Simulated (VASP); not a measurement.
Crystal: In2Ge.

```
CELL_PARAMETERS angstrom
3.21860 0.00000 0.00000
-1.60930 2.78739 0.00000
0.00000 0.00000 7.88393
ATOMIC_POSITIONS crystal
In 0.33333 0.66667 0.66667
In 0.66667 0.33333 0.33333
Ge 0.00000 0.00000 0.00000
```

* Program: VASP 6.6.1
* Task: relaxation of cell and atoms
* Functional: PBE
* Potentials or basis: VASP PAW PBE potentials, release 64 (In_d, Ge_d)
* Cutoff: 600 eV
* k mesh: 6 × 6 × 2
* Occupations: gaussian, width 0.1 eV
* Spin: no spin polarisation

At the start: pressure 2.4 GPa; volume 23.58 Å³/atom.

Where does the relaxation end?

Over 9 steps the energy falls by 67.0 meV/atom and the volume is 25.02 Å³/atom (+6.1 %); space group P-3m1 (No. 164, to 0.1 Å) before and after.

Step by step:
```
step  energy change (eV)  largest force (eV/Å)  pressure (GPa)  volume (Å³)
   1              0.0000                0.5321            2.44        70.73
   2             -0.0750                0.4545           -0.25        74.45
   3             -0.0943                0.4123           -1.77        77.28
   4             -0.1576                0.3098           -1.25        76.73
   5             -0.1980                0.0688           -0.56        75.99
   6             -0.1986                0.0537           -0.20        75.65
   7             -0.1999                0.0055           -0.42        75.82
   8             -0.1999                0.0081           -0.36        75.78
   9             -0.2009                0.0044            0.02        75.05
```

Final structure:
```
In Ge
1.0
     3.44400    0.00000    0.00000
    -1.72200    2.98259    0.00000
     0.00000    0.00000    7.30622
In Ge
2 1
Direct
  0.33333 0.66667 0.68307
  0.66667 0.33333 0.31693
  0.00000 0.00000 0.00000
```

Caveat: the k points lie up to 0.43 Å⁻¹ apart in the final cell; the highest band isn't always empty, so the run may have too few bands.

The PBE cell relaxation behind this (3 atoms in its input) needed 3.8 min (wall time) on one MPI rank of Intel Xeon 8259CL. Launch command: `mpirun -np 1 vasp_std > vasp.out`. The host was shared, so the time is rough.

Refining the calculation:

The output of the VASP run above holds a warning:

```
Your highest band is occupied at some k-points! Unless you are
performing a calculation for an insulator or semiconductor, without
unoccupied bands, you have included TOO FEW BANDS!! Please increase
the parameter NBANDS in file INCAR to ensure that the highest band
is unoccupied at all k-points. It is always recommended to include
a few unoccupied bands to accelerate the convergence of
molecular-dynamics runs (even for insulators or semiconductors),
since the presence of unoccupied bands improves wavefunction
prediction and helps to suppress 'band-crossings'.
```

With 24 bands the highest one wasn't always empty. A run without an empty band can't tell whether further states should be occupied, and if they should, its results are off.

The run was repeated with this line in the INCAR, all else as before:

```
NBANDS = 34
```

The warning no longer appears.

|  | first run | second run |
| --- | --- | --- |
| relaxed volume per atom (Å³) | 25.02 | 24.99 |
| relaxed length of the first cell vector (Å) | 3.444 | 3.443 |
| relaxed length of the third cell vector (Å) | 7.306 | 7.304 |

Here the values hardly move, which could only be known by checking.

Both runs used VASP 6.6.1, the later one in a build with local bug fixes. The second took 124 s on one core of an Intel Xeon 6975P-C, on a shared host.
